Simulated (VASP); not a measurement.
# BeCr3 (Pm-3m) in VASP: a series of runs

One crystal, BeCr3, is run at these levels: PBEsol+U; tasks: relaxation of cell and atoms.

All numbers are computed with VASP 6.6.1; they aren't measurements. Logs are shortened: lines on timing, memory, paths and dates and some standing lists are left out, and cuts for length are marked.

## (1) Starting point

Symmetry: Pm-3m, No. 221, cubic system. The conventional cell has a = 3.511 Å, b = 3.511 Å, c = 3.511 Å, α = 90.00°, β = 90.00°, γ = 90.00°. Cr (site symmetry 4/mmm) has 8 Cr at 2.48 Å and 4 Be at 2.48 Å as nearest neighbours. Around Be (site symmetry m-3m) lie 12 Cr at 2.48 Å.

The cell comes from a database or a generator and needn't be the stable form of this composition.

## (2) Relaxation of cell and atoms, PBEsol+U, collinear spin, ferromagnetic start

The input, INCAR:

```
SYSTEM = BeCr3
ALGO = Normal
EDIFF = 1E-6
EDIFFG = -0.02
ENCUT = 600
GGA = PS
IBRION = 2
ISIF = 3
ISMEAR = -1
ISPIN = 2
LASPH = .TRUE.
LCHARG = .FALSE.
LDAU = .TRUE.
LDAUJ = 0 0
LDAUL = 2 -1
LDAUPRINT = 1
LDAUTYPE = 2
LDAUU = 3 0
LMAXMIX = 4
LORBIT = 11
LREAL = .FALSE.
LWAVE = .FALSE.
MAGMOM = 3 3 3 0
NELM = 150
NSW = 40
PREC = Accurate
SIGMA = 0.05
```

The input, KPOINTS:

```
k-points
0
G
  6 6 6
  0 0 0
```

The input, POSCAR:

```
BeCr3
1.0
    3.5112140000      0.0000000000      0.0000000000
    0.0000000000      3.5112140000      0.0000000000
    0.0000000000      0.0000000000      3.5112140000
Cr Be
3 1
Direct
    0.5000000000      0.5000000000      0.0000000000
    0.5000000000      0.0000000000      0.5000000000
    0.0000000000      0.5000000000      0.5000000000
    0.0000000000      0.0000000000      0.0000000000
```

Potentials or basis: VASP PAW PBE potentials, release 64 (Cr_pv, Be).

The run is started by

```console
$ cat potpaw_PBE.64/Cr_pv/POTCAR potpaw_PBE.64/Be/POTCAR > POTCAR
$ mpirun -np 1 vasp_std > vasp.out
```

OUTCAR:

```text
SYSTEM = BeCr3
   EDIFF = 1E-6
   EDIFFG = -0.02
   ENCUT = 600
   GGA = PS
   IBRION = 2
   ISIF = 3
   ISMEAR = -1
   ISPIN = 2
   LASPH = .TRUE.
   LORBIT = 11
   LREAL = .FALSE.
   NELM = 150
   NSW = 40
   PREC = Accurate

 ion  position               nearest neighbor table
   1  0.500  0.500  0.000-   2 2.48   3 2.48   4 2.48   2 2.48   3 2.48   2 2.48   4 2.48   2 2.48
                             3 2.48   4 2.48   3 2.48   4 2.48
   2  0.500  0.000  0.500-   1 2.48   3 2.48   4 2.48   1 2.48   4 2.48   1 2.48   3 2.48   1 2.48
                             3 2.48   4 2.48   4 2.48   3 2.48
   3  0.000  0.500  0.500-   1 2.48   2 2.48   4 2.48   1 2.48   4 2.48   2 2.48   4 2.48   4 2.48
                             1 2.48   2 2.48   1 2.48   2 2.48
   4  0.000  0.000  0.000-   1 2.48   2 2.48   3 2.48   2 2.48   3 2.48   1 2.48   3 2.48   3 2.48
                             1 2.48   2 2.48   2 2.48   1 2.48

  LATTYP: Found a simple cubic cell.
 ALAT       =     3.5112140000

  Lattice vectors:

 A1 = (   3.5112140000,   0.0000000000,   0.0000000000)
 A2 = (   0.0000000000,   3.5112140000,   0.0000000000)
 A3 = (   0.0000000000,   0.0000000000,   3.5112140000)

Analysis of symmetry for initial positions (statically):
=====================================================================
 Subroutine PRICEL returns:
 Original cell was already a primitive cell.

 Routine SETGRP: Setting up the symmetry group for a
 simple cubic supercell.

 Subroutine GETGRP returns: Found 48 space group operations
 (whereof 48 operations were pure point group operations)
 out of a pool of 48 trial point group operations.

The static configuration has the point symmetry O_h .

Analysis of symmetry for dynamics (positions and initial velocities):
=====================================================================
 Subroutine PRICEL returns:
 Original cell was already a primitive cell.

 Routine SETGRP: Setting up the symmetry group for a
 simple cubic supercell.

 Subroutine GETGRP returns: Found 48 space group operations
 (whereof 48 operations were pure point group operations)
 out of a pool of 48 trial point group operations.

The dynamic configuration has the point symmetry O_h .

Analysis of structural, dynamic, and magnetic symmetry:
[... 150 lines left out ...]
   NGX = 15   NGY = 15   NGZ = 15

--------------------------------------- Ionic step        1  -------------------------------------------

 number of electron      37.9999983 magnetization       4.2281298

 Free energy of the ion-electron system (eV)
  ---------------------------------------------------
  ext. energy  EPLUGINS =         0.00000000
  ---------------------------------------------------
  free energy    TOTEN  =       -23.02421707 eV

  energy without entropy =      -22.98298016  energy(sigma->0) =      -23.00359861

------------------------ aborting loop EDIFF was not reached (unconverged)  ----------------------------

  FORCE on cell =-STRESS in cart. coord.  units (eV):
  Direction    XX          YY          ZZ          XY          YZ          ZX
  --------------------------------------------------------------------------------------
  -------------------------------------------------------------------------------------
  Total        0.5906294      0.5906294      0.5906294      0.0000000      0.0000000      0.0000000
  in kB       21.8601824     21.8601824     21.8601824      0.0000000      0.0000000      0.0000000
  external PRESSURE =      21.8601824 kB  Pullay stress =       0.0000000 kB
[... 25 lines left out ...]
--------------------------------------- Ionic step        2  -------------------------------------------

 number of electron      37.9999970 magnetization       5.5885859

------------------------ aborting loop EDIFF was not reached (unconverged)  ----------------------------

  FORCE on cell =-STRESS in cart. coord.  units (eV):
  Direction    XX          YY          ZZ          XY          YZ          ZX
  --------------------------------------------------------------------------------------
  -------------------------------------------------------------------------------------
  Total        1.7863232      1.7863232      1.7863232      0.0000000      0.0000000     -0.0000000
  in kB       64.7218142     64.7218142     64.7218142      0.0000000      0.0000000     -0.0000000
  external PRESSURE =      64.7218142 kB  Pullay stress =       0.0000000 kB
[... 278 lines left out ...]
--------------------------------------- Ionic step        7  -------------------------------------------

 number of electron      38.0000079 magnetization      12.1504712

 Free energy of the ion-electron system (eV)
  ---------------------------------------------------
  ext. energy  EPLUGINS =         0.00000000
  ---------------------------------------------------
  free energy    TOTEN  =       -24.26229590 eV

  energy without entropy =      -24.22536835  energy(sigma->0) =      -24.24383212

 E-fermi :   6.2267     XC(G=0): -11.1177

 val. band max:        6.2256940288   @ k =   0.3333   0.3333   0.1667
 cond. band min:       6.2964782486   @ k =   0.5000   0.3333   0.3333
 fundamental gap:      0.0707842198
 Fermi energy:         6.2266953948

 spin component 1

 k-point     1 :       0.0000    0.0000    0.0000
  band No.  band energies     occupation
      1     -37.4124      1.00000
      2     -37.4124      1.00000
      3     -37.4124      1.00000
      4     -37.2150      1.00000
      5     -37.2150      1.00000
      6     -37.2150      1.00000
[... 609 lines left out ...]
     27       6.3472      0.08241
     28       6.3472      0.08241
 Fermi energy:         6.2266953948

 spin component 2

 k-point     1 :       0.0000    0.0000    0.0000
  band No.  band energies     occupation
      1     -33.7649      1.00000
      2     -33.7649      1.00000
      3     -33.7649      1.00000
      4     -33.5114      1.00000
      5     -33.5114      1.00000
      6     -33.5114      1.00000
[... 640 lines left out ...]
  FREE ENERGIE OF THE ION-ELECTRON SYSTEM (eV)
  ---------------------------------------------------
  free  energy   TOTEN  =       -24.2622958997 eV

  energy  without entropy=      -24.2253683493  energy(sigma->0) =      -24.24383212

 reached required accuracy - stopping structural energy minimisation

 total charge

# of ion       s       p       d       tot
------------------------------------------
    1        0.312   6.217   4.093  10.622
    2        0.312   6.217   4.093  10.622
    3        0.312   6.217   4.093  10.622
    4        0.399   0.460   0.000   0.859
--------------------------------------------------
tot          1.336  19.110  12.280  32.726

 magnetization (x)

# of ion       s       p       d       tot
------------------------------------------
    1        0.023   0.059   3.709   3.791
    2        0.023   0.059   3.709   3.791
    3        0.023   0.059   3.709   3.791
    4       -0.076  -0.089   0.000  -0.165
--------------------------------------------------
tot         -0.009   0.089  11.128  11.208
```

Run time: 11 min. Hardware: 1 thread of Intel Xeon 6975P-C (Granite Rapids), shared host; peak memory 0.21 GiB.

What came out:

```
Free energy                                           : -24.2623 eV
Relaxed volume                                        : 15.48 Å³/atom
Relaxed cell                                          : a = 3.956 Å, b = 3.956 Å, c = 3.956 Å, α = 90.00°, β = 90.00°, γ = 90.00°
Space group after relaxing (to 0.05 Å)                : Pm-3m (No. 221)
Energy gained by relaxing                             : 309.5 meV/atom
Ionic steps                                           : 7
Pressure after relaxing                               : 0.0 GPa
Band gap on the k mesh                                : none (metal or under the smearing width)
Net moment                                            : 12.15 μB per cell
Site moments                                          : Cr +3.79; Be -0.17 μB
Valence electrons inside the program's atomic spheres : Cr 10.62; Be 0.86
```

Step by step:
```
step  energy change (eV)  largest force (eV/Å)  pressure (GPa)  volume (Å³)
   1              0.0000                0.0000            2.19        43.29
   2              0.1103                0.0000            6.47        44.22
   3             -0.0616                0.0000            9.23        47.10
   4             -1.0108                0.0000           10.23        53.21
   5             -1.1941                0.0000           -2.71        67.00
   6             -1.2339                0.0000           -0.88        63.35
   7             -1.2381                0.0000            0.03        61.92
```

Final structure:
```xyz
4
Lattice="3.9562 0.0000 0.0000 0.0000 3.9562 0.0000 0.0000 0.0000 3.9562" Properties=species:S:1:pos:R:3 pbc="T T T"
Cr    1.9781    1.9781    0.0000
Cr    1.9781    0.0000    1.9781
Cr    0.0000    1.9781    1.9781
Be    0.0000    0.0000    0.0000
```

Levels at points of the mesh, in eV from the Fermi level:
Spin up:
| k point | band 23 | band 24 | band 25 | band 26 | band 27 | band 28 |
| --- | --- | --- | --- | --- | --- | --- |
| (0.00, 0.00, 0.00) | 0.45 | 0.45 | 0.45 | 0.68 | 0.68 | 0.68 |
| (0.50, 0.00, 0.00) | -1.04 | -1.04 | -0.68 | 0.45 | 4.42 | 4.42 |
| (0.50, 0.50, 0.00) | -0.97 | -0.92 | -0.66 | -0.17 | 1.17 | 1.17 |
| (0.50, 0.50, 0.50) | -0.99 | -0.99 | -0.69 | 0.12 | 0.12 | 0.12 |
Spin down:
```csv
k point,band 10,band 11,band 12,band 13,band 14,band 15,band 16,band 17
"(0.00, 0.00, 0.00)",-6.69,-1.29,0.62,0.62,1.40,1.40,1.40,1.48
"(0.50, 0.00, 0.00)",-4.61,-4.10,-0.15,0.47,0.47,1.89,1.96,2.47
"(0.50, 0.50, 0.00)",-3.12,-2.42,-2.42,-1.26,0.48,1.83,2.22,2.22
"(0.50, 0.50, 0.50)",-2.69,-0.69,-0.69,-0.69,-0.17,-0.17,-0.17,0.75
```

Eigenvalues of the final occupation matrices:
```tsv
site	spin	trace	eigenvalues
site 1 d	1	3.92	0.70 0.70 0.81 0.84 0.87
site 1 d	2	0.20	0.02 0.02 0.03 0.05 0.08
site 2 d	1	3.92	0.70 0.70 0.81 0.84 0.87
site 2 d	2	0.20	0.02 0.02 0.03 0.05 0.08
site 3 d	1	3.92	0.70 0.70 0.81 0.84 0.87
site 3 d	2	0.20	0.02 0.02 0.03 0.05 0.08
```

Caveat: the electronic state changed during the relaxation; the volume moved by over 15 % at a fixed basis, so the end points are rough; the PAW data sets were made with another functional, which shifts forces and pressure a little; the U is typed as a test and isn't derived for this compound.

## (3) Relaxation of cell and atoms, PBEsol+U, collinear spin, ferromagnetic start

Changes to INCAR since step 2:

```diff
@@ -17,3 +17,3 @@
 LDAUTYPE = 2
-LDAUU = 3 0
+LDAUU = 4 0
 LMAXMIX = 4
```

KPOINTS is that of step 2.

POSCAR is that of step 2.

Potentials or basis: VASP PAW PBE potentials, release 64 (Cr_pv, Be).

The run is started by

```console
$ cat potpaw_PBE.64/Cr_pv/POTCAR potpaw_PBE.64/Be/POTCAR > POTCAR
$ mpirun -np 1 vasp_std > vasp.out
```

Run time: 2.9 min. Hardware: 1 thread of Intel Xeon 6975P-C (Granite Rapids), shared host; peak memory 0.2 GiB.

It converged, with:

```yaml
Free_energy: -22.9482 eV
Relaxed_volume: 16.72 Å³/atom
Relaxed_cell: a = 4.059 Å, b = 4.059 Å, c = 4.059 Å, α = 90.00°, β = 90.00°, γ = 90.00°
Space_group_after_relaxing_to_0.05_Å: Pm-3m (No. 221)
Energy_gained_by_relaxing: 764.3 meV/atom
Ionic_steps: 4
Pressure_after_relaxing: 0.1 GPa
Net_moment: 13.54 μB per cell
Site_moments: Cr +4.11; Be -0.12 μB
Valence_electrons_inside_the_program's_atomic_spheres: Cr 10.63; Be 0.80
```

Step by step:
```
step  energy change (eV)  largest force (eV/Å)  pressure (GPa)  volume (Å³)
   1              0.0000                0.0000           12.51        43.29
   2             -1.8414                0.0000           27.27        48.80
   3             -3.0526                0.0000           -1.20        68.10
   4             -3.0573                0.0000            0.09        66.87
```

Final structure:
```yaml
crystal:
  lattice:
    - [4.05886, 0.00000, 0.00000]
    - [0.00000, 4.05886, 0.00000]
    - [0.00000, 0.00000, 4.05886]
  atoms:
    - { symbol: Cr, position: [0.50000, 0.50000, 0.00000] }
    - { symbol: Cr, position: [0.50000, 0.00000, 0.50000] }
    - { symbol: Cr, position: [0.00000, 0.50000, 0.50000] }
    - { symbol: Be, position: [0.00000, 0.00000, 0.00000] }
```

Levels at points of the mesh, in eV from the Fermi level:
Spin up:
```
           k point  band 22  band 23  band 24  band 25  band 26  band 27  band 28
(0.00, 0.00, 0.00)    -0.30     0.09     0.09     0.09     0.44     0.44     0.44
(0.50, 0.00, 0.00)    -1.22    -1.22    -1.19    -0.85     0.09     3.93     3.93
(0.50, 0.50, 0.00)    -1.51    -1.12    -1.02    -0.92    -0.36     0.80     0.80
(0.50, 0.50, 0.50)    -1.41    -1.08    -1.08    -0.99    -0.18    -0.18    -0.18
```
Spin down:
```tsv
k point	band 10	band 11	band 12	band 13	band 14	band 15
(0.00, 0.00, 0.00)	-6.35	-0.50	1.29	1.29	1.31	1.31
(0.50, 0.00, 0.00)	-4.44	-3.80	0.62	0.87	0.87	2.51
(0.50, 0.50, 0.00)	-3.03	-2.18	-2.18	-0.98	0.96	2.66
(0.50, 0.50, 0.50)	-2.42	-0.65	-0.65	-0.65	0.40	0.40
```

Eigenvalues of the final occupation matrices:
| site | spin | trace | eigenvalues |
| --- | --- | --- | --- |
| site 1 d | 1 | 4.11 | 0.78 0.78 0.83 0.84 0.88 |
| site 1 d | 2 | 0.08 | 0.01 0.01 0.02 0.02 0.02 |
| site 2 d | 1 | 4.11 | 0.78 0.78 0.83 0.84 0.88 |
| site 2 d | 2 | 0.08 | 0.01 0.01 0.02 0.02 0.02 |
| site 3 d | 1 | 4.11 | 0.78 0.78 0.83 0.84 0.88 |
| site 3 d | 2 | 0.08 | 0.01 0.01 0.02 0.02 0.02 |

Caveat: the electronic state changed during the relaxation; the volume moved by over 15 % at a fixed basis, so the end points are rough; the bands computed are all filled at some k points, so no gap is given; the PAW data sets were made with another functional, which shifts forces and pressure a little; the U is typed as a test and isn't derived for this compound. The state reached can hang on the start; a lower one may exist.

## (4) Relaxation of cell and atoms, PBEsol+U, collinear spin, ferromagnetic start

Changes to INCAR since step 3:

```diff
@@ -17,3 +17,3 @@
 LDAUTYPE = 2
-LDAUU = 4 0
+LDAUU = 5 0
 LMAXMIX = 4
```

KPOINTS is that of step 3.

POSCAR is that of step 3.

The run is started by

```console
$ cat potpaw_PBE.64/Cr_pv/POTCAR potpaw_PBE.64/Be/POTCAR > POTCAR
$ mpirun -np 1 vasp_std > vasp.out
```

It took 6 min on 1 thread of Intel Xeon 6975P-C (Granite Rapids), shared host; peak memory 0.21 GiB.

The run converged. Its results:

```
Free energy                                           : -21.7936 eV
Relaxed volume                                        : 16.95 Å³/atom
Relaxed cell                                          : a = 4.078 Å, b = 4.078 Å, c = 4.078 Å, α = 90.00°, β = 90.00°, γ = 90.00°
Space group after relaxing (to 0.05 Å)                : Pm-3m (No. 221)
Energy gained by relaxing                             : 1077.9 meV/atom
Ionic steps                                           : 14
Pressure after relaxing                               : 0.2 GPa
Net moment                                            : 13.84 μB per cell
Site moments                                          : Cr +4.20; Be -0.13 μB
Valence electrons inside the program's atomic spheres : Cr 10.66; Be 0.80
```

Step by step:
```csv
step,energy change (eV),largest force (eV/Å),pressure (GPa),volume (Å³)
1,0.0000,0.0000,42.53,43.29
2,-4.2504,0.0000,4.96,63.90
3,-4.2872,0.0000,3.03,65.36
4,-4.3114,0.0000,-0.39,68.36
5,-4.3116,0.0000,0.26,67.78
6,-4.3116,0.0000,0.21,67.78
7,-4.3116,0.0000,0.24,67.79
8,-4.3116,0.0000,0.24,67.79
9,-4.3116,0.0000,0.25,67.79
10,-4.3116,0.0000,0.25,67.79
11,-4.3116,0.0000,0.25,67.79
12,-4.3116,0.0000,0.24,67.79
13,-4.3116,0.0000,0.22,67.79
14,-4.3116,0.0000,0.17,67.80
```

Final structure:
```
CELL_PARAMETERS angstrom
4.07762 0.00000 0.00000
0.00000 4.07762 0.00000
0.00000 0.00000 4.07762
ATOMIC_POSITIONS crystal
Cr 0.50000 0.50000 0.00000
Cr 0.50000 0.00000 0.50000
Cr 0.00000 0.50000 0.50000
Be 0.00000 0.00000 0.00000
```

Levels at points of the mesh, in eV from the Fermi level:
Spin up:
```tsv
k point	band 22	band 23	band 24	band 25	band 26	band 27	band 28
(0.00, 0.00, 0.00)	-0.50	-0.15	-0.15	-0.15	0.43	0.43	0.43
(0.50, 0.00, 0.00)	-1.41	-1.41	-1.38	-1.05	-0.15	3.83	3.83
(0.50, 0.50, 0.00)	-1.68	-1.24	-1.19	-1.14	-0.48	0.62	0.62
(0.50, 0.50, 0.50)	-1.40	-1.26	-1.26	-1.04	-0.40	-0.40	-0.40
```
Spin down:
```csv
k point,band 10,band 11,band 12,band 13,band 14,band 15
"(0.00, 0.00, 0.00)",-6.28,-0.14,1.30,1.30,1.30,1.64
"(0.50, 0.00, 0.00)",-4.42,-3.71,0.98,1.05,1.05,2.85
"(0.50, 0.50, 0.00)",-3.02,-2.10,-2.10,-0.86,1.18,3.16
"(0.50, 0.50, 0.50)",-2.32,-0.65,-0.65,-0.65,0.69,0.69
```

Eigenvalues of the final occupation matrices:
```csv
site,spin,trace,eigenvalues
site 1 d,1,4.18,0.81 0.81 0.84 0.85 0.88
site 1 d,2,0.06,0.01 0.01 0.01 0.02 0.02
site 2 d,1,4.18,0.81 0.81 0.84 0.85 0.88
site 2 d,2,0.06,0.01 0.01 0.01 0.02 0.02
site 3 d,1,4.18,0.81 0.81 0.84 0.85 0.88
site 3 d,2,0.06,0.01 0.01 0.01 0.02 0.02
```

Caveat: the electronic state changed during the relaxation; the volume moved by over 15 % at a fixed basis, so the end points are rough; the bands computed are all filled at some k points, so no gap is given; the PAW data sets were made with another functional, which shifts forces and pressure a little; the U is typed as a test and isn't derived for this compound. The state reached can hang on the start; a lower one may exist.

(Part 1 of 2 ends here.)

The «fundamental gap» in VASP's log is the distance between the sampled levels on either side of the Fermi energy, which even a metal has on a finite mesh.
